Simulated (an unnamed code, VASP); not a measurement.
**ZrSe2: VASP beside the unnamed code**

Aim: how closely do two programs agree when they are given the same cell, functional and k mesh? The cell is taken from a series of runs on this material, whose earlier steps may have relaxed, scaled, displaced or heated it; both programs get it as it stands.

Calculated with the unnamed code; plane waves, with VASP 6.6.1 beside it; PBE.

## (1) Starting point

The cell holds 3 atoms: 1 Zr and 2 Se. Its edges and angles: a = 3.799 Å, b = 3.942 Å, c = 29.927 Å, α = 90.0°, β = 90.0°, γ = 118.8°. Vacuum lies along c.

## (2) the unnamed code: zone-centre phonons, PBE, pair 1

The unnamed code runs on its PAW soft_1 files.

Second derivatives magnify differences that forces hide, and they need a tight electronic threshold.

The input, input.yaml:

```yaml
crystal:
  lattice:
    - [3.7988919932, 0.0, 0.0]
    - [-1.8994459966, 3.4544338209, 0.0]
    - [0.0, 0.0, 29.9272]
  atoms:
    - { symbol: Zr, position: [0.0, 0.0, 0.3341441899] }
    - { symbol: Se, position: [0.3302856843, 0.6605713686, 0.3855658694] }
    - { symbol: Se, position: [0.6697143157, 0.3394286314, 0.2827225104] }
  periodic: [true, true, false]
kpoints:
  mp_grid: { grid: [12, 12, 1] }
hamiltonian:
  xc: pbe
  pseudopotentials: { kind: paw, paw: { folder: soft_1 } }
scf:
  occupations: { method: fixed }
output:
  eigenvalues: true
phonons:
  method: dfpt
```

Command:

```sh
dft run input.yaml --threads 4 --pin off --max-ram 16384MiB --backend cpu --events-out ev --progress --plain --runs-dir out
```

Numbers of over 12 decimals in the logs are rounded to 6 here.

The log of the run:

```text
Warning: crystal.symmetry: narrowed to the stabiliser of the run's FFT grids — unitary ops 4 → 2. A phonons.method: dfpt run fills in the rows of the dynamical matrix that it does not solve by its symmetry operations, which is exact only for operations that map its FFT grids onto themselves: filled in by any other, the frequencies could depend on the order in which like atoms are typed, or, by more than the grids' own error, on where the crystal sits among the grids' points. Excluded: 2 operations. The run can therefore solve more perturbations, solve them on more k-points, or both, and cost more. [rest of the remark cut]
Engine: dft, x86_64-unknown-linux-gnu
Pseudopotentials: kind: paw
Pseudopotential: Zr, paw, valence charge 12, recommended cutoff 420 eV (normal), soft_1/Zr.paw
Pseudopotential: Se, paw, valence charge 16, recommended cutoff 420 eV (normal), soft_1/Se.paw
Functional definition: PBE
  parameter kappa = 0.804
  parameter beta = 0.066725
  exchange = pbe_x(kappa = kappa, mu = beta*pi^2/3)
  correlation = pbe_c(beta = beta)
Crystal: 3 atoms, lattice volume = 392.735 Å³
Basis set: ecut = 420 eV, 7697 PW (Γ), exchange–correlation on 54×54×432 points (8 copies of the dense FFT grid, shifted against one another)
Bands: 27, of which v1, the nominal top of the filled ones, is band 22 counted from 1 (21 counted from 0)
Symmetry: 4 space group operations
k-points: 43 of 144 (irreducible under 2 space group operations, time reversal used)
Non-local potential: Zr, projectors of the file, l = 0: 3, l = 1: 2, l = 2: 2, l = 3: 1
Non-local potential: Se, projectors of the file, l = 0: 2, l = 1: 2, l = 2: 3, l = 3: 1
PAW form: soft (Blöchl's): semilocal exchange-correlation on the pseudo side does not see the compensation charge
PAW one-centre angular grid: Zr, 590 points (default); XC on 64 Gauss nodes
PAW one-centre angular grid: Se, 590 points (default); XC on 64 Gauss nodes
Initial density: superposition of atomic densities (neutral atoms: chi_scale 0, normalization atom)
Initial wavefunctions: pseudopotential atomic-orbital guess
Functional: x = pbe(κ = 0.804, μ = 0.219515), c = pbe(β = 0.066725)
SCF iter   1: F=—  HF=-15126.602520 eV  |F-HF|=—  |Δ(HF+E_count)|=         —  Δρ=1.79e-2  dr2=2.08e0  ethr=3.10e-3  ⟨swp⟩=6.5  Hψ=5004  notcnv=0  defer=121
preconditioner: auto → Resta (q_TF=auto, 1.894 Å⁻¹)  ε∞=1.8  [insulator: Δε(μ)=1.311 eV  Ē_g=8.241 eV  n_scr=32 (ndim 8)  ℏωp=7.5 eV  f_vac=0.767  ε∞_Penn≈1.8  vacuum switching on, ρ_ref=4.9e-3 e/Å³]
SCF iter   2: F=—  HF=-15126.117398 eV  |F-HF|=—  |Δ(HF+E_count)|=   4.85e-1  Δρ=8.00e-3  dr2=4.98e-1  ethr=3.10e-3  ⟨swp⟩=4.3  Hψ=2520  notcnv=0  defer=124
SCF iter   3: F=—  HF=-15126.059187 eV  |F-HF|=—  |Δ(HF+E_count)|=   5.82e-2  Δρ=4.87e-3  dr2=1.25e-1  ethr=1.13e-3  ⟨swp⟩=3.4  Hψ=1712  notcnv=0  defer=124
SCF iter   4: F=—  HF=-15126.049117 eV  |F-HF|=—  |Δ(HF+E_count)|=   1.01e-2  Δρ=2.26e-3  dr2=2.17e-2  ethr=2.85e-4  ⟨swp⟩=2.4  Hψ=1594  notcnv=0  defer=129
SCF iter   5: F=—  HF=-15126.048677 eV  |F-HF|=—  |Δ(HF+E_count)|=   4.39e-4  Δρ=4.94e-4  dr2=7.70e-4  ethr=4.93e-5  ⟨swp⟩=3.1  Hψ=1902  notcnv=0  defer=129
SCF iter   6: F=—  HF=-15126.048915 eV  |F-HF|=—  |Δ(HF+E_count)|=   2.38e-4  Δρ=1.05e-4  dr2=4.91e-5  ethr=1.75e-6  ⟨swp⟩=2.6  Hψ=2011  notcnv=0  defer=129
SCF iter   7: F=—  HF=-15126.048923 eV  |F-HF|=—  |Δ(HF+E_count)|=   7.60e-6  Δρ=1.44e-5  dr2=7.94e-7  ethr=1.12e-7  ⟨swp⟩=2.9  Hψ=1748  notcnv=0  defer=129
SCF iter   8: F=—  HF=-15126.048992 eV  |F-HF|=—  |Δ(HF+E_count)|=   6.94e-5  Δρ=4.11e-6  dr2=7.36e-8  ethr=1.81e-9  ⟨swp⟩=3.1  Hψ=2546  notcnv=0  defer=123
SCF iter   9: F=—  HF=-15126.048992 eV  |F-HF|=—  |Δ(HF+E_count)|=   6.62e-9  Δρ=1.17e-6  dr2=3.77e-9  ethr=1.67e-10  ⟨swp⟩=3.0  Hψ=2313  notcnv=0  defer=121
SCF iter  10: F=—  HF=-15126.048992 eV  |F-HF|=—  |Δ(HF+E_count)|=   2.16e-9  Δρ=2.45e-7  dr2=3.35e-10  ethr=8.57e-12  ⟨swp⟩=3.1  Hψ=2404  notcnv=0  defer=121
SCF iter  11: F=-15126.048992 eV  HF=-15126.048992 eV  |F-HF|=1.82e-10  |Δ(HF+E_count)|=  3.62e-10  Δρ=5.21e-8  dr2=1.50e-11  ethr=1.00e-12  ⟨swp⟩=23.7  Hψ=9962  notcnv=0
SCF 1 converged in 11 iterations: F = -15126.048992 eV  dr2 = 1.50e-11
  greatest PAW one-centre occupation: 1.000 electrons in one spin orbital (limit 2), on the Se atom at site 2 (counted from 0), in its partial waves of l = 2
DFPT response loops at Γ: preconditioner auto → none (the input reference at scf.mixing.eps_inf says where Resta's filter doesn't serve); β = 0.50; Broyden in place of MSR1
SCF converged after 11 iterations
Free energy (F): -15126.048992 eV
Harris-Foulkes:  -15126.048992 eV  (|F-HF|=1.82e-10)
Internal energy: -15126.048992 eV  (E = F + TS)
E sigma→0 (E₀):  -15126.048992 eV
Fermi energy:    -5.688586 eV
--- Per-component energies (eV) ---
  E_band       = -1526.144403
  E_kinetic    = 534.596025
  E_local      = -84538.498164  (includes V_loc(G=0)·N_el)
  E_nonlocal   = -636.244205
  E_hartree    = 41973.495147
  E_xc         = -324.775211
  E_vxc        = -363.211722  (∫ρ·V_xc dr)
  E_paw        = -7223.330608  (= ΣΔE_a)
  E_vpaw       = -469.775930  (= ΣTr[D̂ρ^β])
  E_aug_tail   = -0.000776  (compensation charges beyond the density's cutoff)
  E_ewald      = 35088.708799
  E_smearing   = -0.000000  (= −TS)
  E_closure    = -0.000000  (closes the sum)
  Σ components = -15126.048992   (vs F -15126.048992, Δ=0.00e0)
--- Band table (eV; the first three rows and the last of 43) ---
  k-point 0: bands = [... 18 lower, -8.1653, -6.6400, -5.9599, -5.6886, -4.7925, -4.5044, -3.9087, -1.3310, ... 1 higher]
  k-point 1: bands = [... 18 lower, -8.1311, -6.5441, -6.4387, -5.8915, -4.6778, -4.2766, -3.7555, -1.7616, ... 1 higher]
  k-point 2: bands = [... 18 lower, -8.0445, -7.3667, -6.3183, -6.2394, -4.7106, -3.8752, -3.4491, -2.2348, ... 1 higher]
  k-point 42: bands = [... 18 lower, -8.2441, -7.9722, -7.7733, -7.0449, -4.1556, -3.6672, -2.9872, -2.0199, ... 1 higher]
--- Phonons (Γ-DFPT): 9 representative perturbations + reference, on 43 of 144 k-points (Σ response iterations 45) ---
  ASR residual: 1.084e-4 → 0.000e0 eV/Å²; symmetrization residual: 1.847e-5 eV/Å²
  The last average, over the group as it would stand without the narrowing to the FFT grids, took up to 3.102e-6 eV/Å² of the zone centre's force constants
  ASR residual per site (eV/Å²): 1.08e-4 3.51e-5 3.29e-5
  Γ frequencies (cm⁻¹): 0.00 0.00 0.00 87.29 92.16 135.95 140.36 176.02 235.28
  non-analytic LO–TO correction: not included (Born effective charges unavailable; polar crystals: no LO–TO splitting at Γ)
```

Run time: 61 s. Hardware: 4 threads of AMD EPYC 9R45 (Zen 5), shared host; peak memory 1.9 GiB.

(Part 1 of 3 ends here.)

[Lines on the potential files, build, host, timing and source positions are cut from VASP's logs without a mark.]

[Logs are printed without paths, hosts, clocks, repeated set-up lines and the standing remarks that a program may print on its own settings, such as how far it seeks lower states.]

[Hosts, paths, dates, database ids (printed as entryN), source tags and the programs' standing remarks are cut or masked in the printed files.]

[VASP runs that did not converge can be left out without a line of their own.]
